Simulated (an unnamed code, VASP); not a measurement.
# Cross-check of WSe2 between VASP and the unnamed code, part 2 of 2

One calculation is typed for both programs; each brings its own data sets. How far apart do they land? The cell is taken from a series of runs on this material, whose earlier steps may have relaxed, scaled, displaced or heated it; both programs get it as it stands.

VASP 6.6.1 and the unnamed code.

So far: Set-up; VASP: G0W0 gap, PBE0.

### Step 3. The unnamed code: G0W0 gap, PBE0

Level of this step: the unnamed code beside VASP: G0W0 on Kohn-Sham DFT, plane waves, PBE0 (unnamed code).

Unnamed-code runs on PAW files that the input asks for by source.

The same cell, functional and mesh now go to the unnamed code, which takes its cutoff from its data sets.

input.yaml reads:

```yaml
crystal:
  lattice:
    - [3.29, 0.0, 0.0]
    - [-1.645, 2.8492235785, 0.0]
    - [0.0, 0.0, 12.97]
  atoms:
    - { symbol: W, position: [0.3333333333, 0.6666666667, 0.25] }
    - { symbol: W, position: [0.6666666667, 0.3333333333, 0.75] }
    - { symbol: Se, position: [0.3333333333, 0.6666666667, 0.621] }
    - { symbol: Se, position: [0.6666666667, 0.3333333333, 0.121] }
    - { symbol: Se, position: [0.3333333333, 0.6666666667, 0.879] }
    - { symbol: Se, position: [0.6666666667, 0.3333333333, 0.379] }
kpoints:
  mp_grid: { grid: [6, 6, 2] }
hamiltonian:
  xc: pbe0
  pseudopotentials: { kind: paw, source: dft }
scf:
  occupations: { method: fixed }
gw:
  n_empty_bands: 723
  ecut_chi: 190.0
  qp_bands: [v2, c2]
  qp_kpoints: band_edges
  screening: { model: contour_deformation }
```

Started as:

```sh
> dft run input.yaml --threads 4 --pin off --max-ram 138240MiB --backend cuda --devices 1 --max-vram 26GiB --events-out ev --progress --plain --runs-dir out
```

Numbers of over 12 decimals in the logs are rounded to 6 here.

The program printed:

```text
GPUs: using 1 of 1 available (devices: 1).
Engine: dft, x86_64-unknown-linux-gnu
Pseudopotentials: kind: paw
Pseudopotential: W, paw, valence charge 28, recommended cutoff 760 eV (normal), W.paw
Pseudopotential: Se, paw, valence charge 16, recommended cutoff 580 eV (normal), Se.paw
Functional definition: PBE0
  parameter a = 0.25
  parameter kappa = 0.804
  parameter beta = 0.066725
  exchange = (1 - a)*pbe_x(kappa = kappa, mu = beta*pi^2/3) + a*exact_x
  correlation = pbe_c(beta = beta)
davidson cushion auto → on  (no smearing: the cushion is to keep the highest requested band from converging to the state above it; pin scf.eigensolver.cushion to override)
device memory: the entry about to start is reckoned to put 5.7 GiB on a device that reports 53.7 GiB free (of which the cap on the GPU budget leaves the run 26.0 GiB)
GPU FFT provider: cuFFT
GPU libraries: cuBLAS 13.8.2, cuFFT 12.4.0, cuSOLVER 12.3.4
Crystal: 6 atoms, lattice volume = 121.580 Å³
Basis set: ecut = 760 eV, 5861 PW (Γ)
Bands: 72, of which v1, the nominal top of the filled ones, is band 60 counted from 1 (59 counted from 0)
Symmetry: 24 space group operations
Space group: P63/mmc (ITA 194), of the structure as read, at distance tolerance 5.0e-5 Å
k-points: 14 of 72
Non-local potential: W, projectors of the file, l = 0: 3, l = 1: 3, l = 2: 2, l = 3: 3
Non-local potential: Se, projectors of the file, l = 0: 2, l = 1: 2, l = 2: 3, l = 3: 1
PAW form: soft (Blöchl's): semilocal exchange-correlation on the pseudo side does not see the compensation charge
PAW frozen core: W, regenerated for the run's functional, and the local potential with it (the file was generated under x = pbe(κ = 0.804, μ = 0.219515), c = pbe(β = 0.066725))
PAW frozen core: Se, regenerated for the run's functional, and the local potential with it (the file was generated under x = pbe(κ = 0.804, μ = 0.219515), c = pbe(β = 0.066725))
PAW one-centre angular grid: W, 590 points (default); XC on 64 Gauss nodes
PAW one-centre angular grid: Se, 590 points (default); XC on 64 Gauss nodes
Initial density: superposition of atomic densities (chi_scale 0.1, normalization cell, long waves kept (reshape's long-wave potential 0.05 eV rms))
Initial wavefunctions: pseudopotential atomic-orbital guess
GPU buffer pool allocated for 108000 grid points (all kernels)
GPU transforms: local potential and band sums: pruned to the plane-wave sphere, on 30×30×120
Functional: x = pbe(κ = 0.804, μ = 0.219515), c = pbe(β = 0.066725), warm-up for x = 0.75 pbe(κ = 0.804, μ = 0.219515) + 0.25 exact, c = pbe(β = 0.066725)
SCF iter   1: F=—  HF=-57643.423040 eV  |F-HF|=—  |Δ(HF+E_count)|=         —  Δρ=4.28e-2  dr2=9.01e0  ethr=1.00e-1  ⟨swp⟩=6.5  Hψ=2736  notcnv=0
preconditioner: auto → none  [insulator: Δε(μ)=0.729 eV  Ē_g=9.657 eV  n_scr=52 (ndim 8)  ℏωp=20.2 eV  f_vac=0.056]
SCF iter   2: F=—  HF=-57647.708540 eV  |F-HF|=—  |Δ(HF+E_count)|=    4.29e0  Δρ=8.15e-2  dr2=3.44e1  ethr=7.51e-3  ⟨swp⟩=5.2  Hψ=2726  notcnv=0  defer=2
iter 3 solved again at ethr=1.44e-4 eV; its pass at ethr=7.51e-3 eV (dr2=1.72e-1 eV) is discarded
SCF iter   3: F=—  HF=-57642.186915 eV  |F-HF|=—  |Δ(HF+E_count)|=    5.52e0  Δρ=1.32e-2  dr2=1.75e-1  ethr=1.44e-4  ⟨swp⟩=3.3  Hψ=4898  notcnv=0  defer=1
SCF iter   4: F=—  HF=-57642.162058 eV  |F-HF|=—  |Δ(HF+E_count)|=   2.49e-2  Δρ=2.00e-3  dr2=5.40e-3  ethr=1.44e-4  ⟨swp⟩=3.0  Hψ=2402  notcnv=0
SCF iter   5: F=—  HF=-57642.161788 eV  |F-HF|=—  |Δ(HF+E_count)|=   2.70e-4  Δρ=6.37e-4  dr2=2.23e-4  ethr=4.50e-6  ⟨swp⟩=4.0  Hψ=3020  notcnv=0
SCF iter   6: F=-57642.161788 eV  HF=-57642.161818 eV  |F-HF|=3.08e-5  |Δ(HF+E_count)|=   3.03e-5  Δρ=2.24e-4  dr2=4.02e-5  ethr=1.86e-7  ⟨swp⟩=4.0  Hψ=3001  notcnv=0
SCF 1 stopped early in 6 iterations: F = -57642.161788 eV  dr2 = 4.02e-5
  greatest PAW one-centre occupation: 0.998 electrons in one spin orbital (limit 2), on the W atom at site 1 (counted from 0), in its partial waves of l = 3
device memory: the entry about to start is reckoned to put 6.6 GiB (of the 6.7 GiB reckoned in all, the device holds 0.1 GiB already) on a device that reports 53.5 GiB free (of which the cap on the GPU budget leaves the run 25.9 GiB)
GPU FFT provider: cuFFT
GPU libraries: cuBLAS 13.8.2, cuFFT 12.4.0, cuSOLVER 12.3.4
Initial density: handed on by an earlier stage of this run
Initial wavefunctions: those handed on with the density
GPU buffer pool allocated for 108000 grid points (all kernels)
GPU transforms: local potential and band sums: pruned to the plane-wave sphere, on 30×30×120
Functional: x = 0.75 pbe(κ = 0.804, μ = 0.219515) + 0.25 exact, c = pbe(β = 0.066725)
[...]
Exchange-term sweep: 10 of 14 (spin, k) points
Exchange-term sweep: 11 of 14 (spin, k) points
Exchange-term sweep: 12 of 14 (spin, k) points
Exchange-term sweep: 13 of 14 (spin, k) points
Exchange-term sweep: 14 of 14 (spin, k) points
G₀W₀ screening: q 1/14
[... further progress lines ...]
hybrid SCF converged: 2 outer / 10 inner (+6 warm-up), last move |dexx| = 4.48e-6 eV, tail = 2.30e-7 eV
Stability not checked: this state was not tested for a lower state beside it, because the functional holds exact exchange (a hybrid, or Hartree-Fock), whose exchange loop this test does not read (fock_operator; see scf.lower_state_search)
Free energy (F): -57644.045010 eV
Frozen-core exchange: fock
Harris-Foulkes:  -57644.045010 eV  (|F-HF|=2.28e-8)
Internal energy: -57644.045010 eV  (E = F + TS)
E sigma→0 (E₀):  -57644.045010 eV
Fermi energy:    14.267356 eV
--- Per-component energies (eV) ---
  E_band       = -2317.282666
  E_kinetic    = 2227.452537
  E_local      = -34378.023243  (includes V_loc(G=0)·N_el)
  E_nonlocal   = 755.687629
  E_hartree    = 12657.014238
  E_xc         = -911.198949
  E_vxc        = -825.410496  (∫ρ·V_xc dr)
  E_exx        = -588.800275  (= α·E_x^exact, valence–valence)
  E_paw        = -21033.779535  (= ΣΔE_a)
  E_vpaw       = 5766.565058  (= ΣTr[D̂ρ^β])
  E_aug_tail   = -0.000305  (compensation charges beyond the density's cutoff)
  E_ewald      = -16368.016984
  E_core_change = -4.380123  (= ΣΔE_core)
  E_smearing   = -0.000000  (= −TS)
  E_closure    = 0.000000  (closes the sum)
  Σ components = -57644.045010   (vs F -57644.045010, Δ=0.00e0)
--- Band table (eV; the first three rows and the last of 14) ---
  k-point 0: bands = [... 56 lower, 12.5570, 12.9357, 12.9910, 14.2674, 18.2232, 18.2232, 18.2804, 18.2804, ... 1 higher]
  k-point 1: bands = [... 56 lower, 12.5247, 12.5247, 13.9934, 13.9934, 18.2255, 18.2255, 18.2255, 18.2255, ... 1 higher]
  k-point 2: bands = [... 56 lower, 12.1125, 12.9621, 13.0005, 13.4970, 17.1441, 17.7620, 17.7718, 17.8665, ... 1 higher]
  k-point 13: bands = [... 56 lower, 11.0804, 11.0804, 13.9049, 13.9049, 16.6970, 16.6970, 18.0108, 18.0108, ... 1 higher]
  guard bands above this table: 7 of the run's 72 bands. The solve was not asked for them (output.publish_guard_bands: true or output.eigenvalues: true publishes all)
--- G₀W₀: contour deformation, 7 samples at zero and on the imaginary axis and 1 off it, 72 q-points, 723 empty bands' worth ---
  eigenvalues of the whole cell's RPA ε∞ on this k-mesh (on a slab, of 1 + 4πα/V) = 5.3723, 10.4030, 10.4030; static W/v taken at q = 0 is 0.102085
  bands read: the sum over 783 bands ends inside a degenerate multiplet in 8 slots, whose members it reads at an even weight; the widest, k=1: bands 783 to 786 (counted from 1) at 1/4 each
  gw.qp_kpoints: band_edges: 10 of 14 stored k-points solved, in 1 pass; an edge of the gap read off the rows below is read off those points alone
    valence top: of the k-points left out ik 6 came nearest to being solved in a further pass, in band 60 (counted from 1, as in the quasiparticle table): it holds the edge there only if its correction is more favourable than any solved in that band by at least 1.274 eV; those differ by 0.097 eV
    conduction bottom: of the k-points left out ik 4 came nearest to being solved in a further pass, in band 61 (counted from 1, as in the quasiparticle table): it holds the edge there only if its correction is more favourable than any solved in that band by at least 0.624 eV; those differ by 0.091 eV
    ik  band        ε_KS         Σx   Σc(E_QP)       V_xc       Z   E_QP_lin       E_QP  E_QP is
     0    59     12.9910   -18.1329     0.7403   -17.5443  0.7864    13.1426    13.1429  root
     0    60     14.2674   -19.3453     0.2426   -19.1814  0.7932    14.3460    14.3461  root
     0    61     18.2232   -13.6807    -4.1556   -17.4112  0.7955    17.7999    17.7982  root
     0    62     18.2232   -13.6807    -4.1556   -17.4112  0.7955    17.7999    17.7982  root
     1    59     13.9934   -19.0496     0.4554   -18.6703  0.7946    14.0693    14.0694  root
     1    60     13.9934   -19.0496     0.4554   -18.6703  0.7946    14.0693    14.0694  root
     1    61     18.2255   -13.6429    -4.1349   -17.3451  0.7948    17.7947    17.7928  root
     1    62     18.2255   -13.6429    -4.1349   -17.3451  0.7948    17.7947    17.7928  root
     2    59     13.0005   -18.5986     0.7696   -17.9927  0.7858    13.1641    13.1644  root
     2    60     13.4970   -19.0382     0.5631   -18.5993  0.7905    13.6211    13.6212  root
     2    61     17.1441   -13.0734    -3.9215   -16.5385  0.7981    16.6895    16.6877  root
     2    62     17.7620   -13.6850    -4.2496   -17.5291  0.7997    17.3580    17.3565  root
     3    59     13.4269   -18.9934     0.6638   -18.4474  0.7913    13.5445    13.5446  root
     3    60     13.4269   -18.9934     0.6638   -18.4474  0.7913    13.5445    13.5446  root
     3    61     17.4507   -13.4561    -4.0201   -17.0253  0.7955    17.0018    16.9999  root
     3    62     17.4507   -13.4561    -4.0201   -17.0253  0.7955    17.0018    16.9999  root
     8    59     12.9184   -19.2114     0.8266   -18.5579  0.7843    13.0912    13.0915  root
     8    60     12.9679   -19.2978     0.8220   -18.6297  0.7865    13.1216    13.1218  root
     8    61     16.3645   -12.7865    -3.6744   -16.0465  0.8022    15.9512    15.9500  root
     8    62     17.3596   -13.9023    -4.0865   -17.5522  0.7898    16.9248    16.9230  root
     9    59     12.9507   -19.2700     0.8215   -18.6100  0.7856    13.1120    13.1123  root
     9    60     12.9507   -19.2700     0.8215   -18.6100  0.7856    13.1120    13.1123  root
     9    61     16.8046   -13.3139    -3.8458   -16.7423  0.7985    16.3885    16.3871  root
     9    62     16.8046   -13.3139    -3.8458   -16.7423  0.7985    16.3885    16.3871  root
[...]
12    59     13.7793   -18.0028     0.2418   -17.8386  0.7935    13.8568    13.8569  root
    12    60     14.0626   -18.6107     0.1257   -18.5492  0.7934    14.1267    14.1268  root
    12    61     16.6970   -15.3572    -3.9057   -18.8975  0.7865    16.3327    16.3316  root
    12    62     16.6970   -15.3572    -3.9057   -18.8975  0.7865    16.3327    16.3316  root
    13    59     13.9049   -18.2369     0.1826   -18.1250  0.7936    13.9756    13.9757  root
    13    60     13.9049   -18.2369     0.1826   -18.1250  0.7936    13.9756    13.9757  root
    13    61     16.6970   -15.3543    -3.9056   -18.8945  0.7865    16.3327    16.3316  root
    13    62     16.6970   -15.3543    -3.9056   -18.8945  0.7865    16.3327    16.3316  root
```

Wall time 2.7 min (1 × NVIDIA H100 80GB HBM3 (shared by up to 3 runs) with 4 threads of AMD EPYC 7R13 (Zen 3), shared host); peak memory 4.3 GiB.

### Step 4. Differences

Known differences besides the potentials themselves: exact exchange at q = 0 is treated differently, which shows on coarse meshes; VASP keeps PBE cores, the unnamed code makes them for the functional; fixed occupations in the unnamed code, narrow Gaussian smearing in VASP; the data sets hold 120 valence electrons in the unnamed code (on PAW files that the input asks for by source) and 52 in VASP; the cutoff is 760 eV in the unnamed code and 340 eV in VASP; the unnamed code integrates over frequency by contour deformation, VASP on a grid of NOMEGA points; the unnamed code's G0W0 levels solve the quasiparticle equation, VASP's are linearised. Total energies have different zeros and are not compared.

Compared:

| quantity | unnamed code | VASP | difference |
| --- | --- | --- | --- |
| G0W0 gap on the mesh (eV) | 1.60 | 1.69 | -0.08 |
| Kohn-Sham gap under it (eV) | 2.10 | 2.12 | -0.02 |

### Step 5. What came out

- difference in G0W0 gap on the mesh (G0W0 gap, PBE0): -0.084 eV

**Reading.** The difference in G0W0 gap on the mesh is -0.084 eV (G0W0 gap, PBE0). The data sets hold unlike numbers of valence electrons (120 in the unnamed code and 52 in VASP), so part of the differences may come from the potentials. Such differences can come from data sets, numerical settings and the points named under the comparisons, not from the functional's error against experiment.

### Going back to the frequency grid

The input and log of the run discussed here aren't shown above.

The frequency grid of VASP's G0W0 run drew no warning, which doesn't mean that it is fine enough. NOMEGA = 64 has to cover frequencies up to 286 eV, and near 10 eV its points are 0.86 eV apart. A coarse grid also brings a wide broadening, because the default CSHIFT goes as OMEGAMAX/NOMEGA, and that shifts the quasiparticle levels.

The cure is more frequencies, with the end of the grid's dense part (OMEGAMAX) set by hand. CSHIFT is fixed as well, or the broadening would change with every grid. After a fresh ground state and empty bands, the GW step runs with these changes:

```diff
-NOMEGA = 64
+NOMEGA = 384
+MAXMEM = 1400
+OMEGAMAX = 30
+CSHIFT = 0.2
```

MAXMEM only caps each rank's memory. Started by `mpirun -np 16 vasp_std`, it gives these band edges in OUTCAR:

```text
 k-point   1 :       0.0000    0.0000    0.0000
  band No.  KS-energies  QP-energies   sigma(KS)   V_xc(KS)     V^pw_x(r,r')   Z            occupation Imag(sigma)
    ...
     26       5.8887       6.0347     -15.1657     -15.3502     -15.5057       0.7913       2.0000       0.0023
    ...
 k-point   5 :       0.1667    0.1667    0.0000
  band No.  KS-energies  QP-energies   sigma(KS)   V_xc(KS)     V^pw_x(r,r')   Z            occupation Imag(sigma)
    ...
     27       8.0071       7.6531     -13.1558     -12.7126      -9.4661       0.7988       0.0000      -0.0397
```

One finer run alone wouldn't show convergence, so it is part of a series:

| run | NOMEGA | OMEGAMAX (eV) | CSHIFT (eV) | spacing near 10 eV (eV) | gap (eV) |
| --- | --- | --- | --- | --- | --- |
| first run | 64 | default | default | 0.86 | 1.688 |
| the same again | 64 | default | default | 0.86 | 1.688 |
| test | 192 | 30 | 0.4 | 0.30 | 1.627 |
| test | 192 | 30 | 0.2 | 0.30 | 1.622 |
| rerun | 384 | 30 | 0.2 | 0.15 | 1.618 |

Doubling the grid from 192 to 384 points moves the gap by 3 meV. Halving the broadening from 0.4 to 0.2 eV moves it by 6 meV. The rerun is thus converged in the frequency integration to about 0.02 eV. Differences are taken before rounding. The first run was on 16 MPI ranks of Intel Xeon 6975P-C (Granite Rapids), shared host. The new runs used another build of VASP 6.6.1, on 16 MPI ranks of AMD EPYC (Zen 4) in a virtual machine, shared host.

The quasiparticle gap on this mesh is 1.62 eV, not 1.69 eV: the first grid put it 0.07 eV (4 %) too high. The GW correction to the starting gap is -0.50 eV in place of -0.43 eV. Anything else that rests on VASP's first quasiparticle levels still carries the first grid's error. Convergence in the bands, the response cutoff and the k mesh is a separate matter, which this test doesn't settle.

Beside the unnamed code, whose run is unchanged:

| quantity (eV) | unnamed code | VASP, first | VASP, rerun | difference, first | difference, rerun |
| --- | --- | --- | --- | --- | --- |
| G0W0 gap | 1.60 | 1.69 | 1.62 | -0.08 | -0.01 |

The two programs' G0W0 gaps were 0.08 eV apart, and now are 0.01 eV apart. Most of the first difference came from VASP's frequency grid.

[Lines on the potential files, build, host, timing and source positions are cut from VASP's logs without a mark.]

[Logs are printed without paths, hosts, clocks, repeated set-up lines and the standing remarks that a program may print on its own settings, such as how far it seeks lower states.]

[Hosts, paths, dates, database ids (printed as entryN), source tags and the programs' standing remarks are cut or masked in the printed files.]

[VASP runs that did not converge can be left out without a line of their own.]
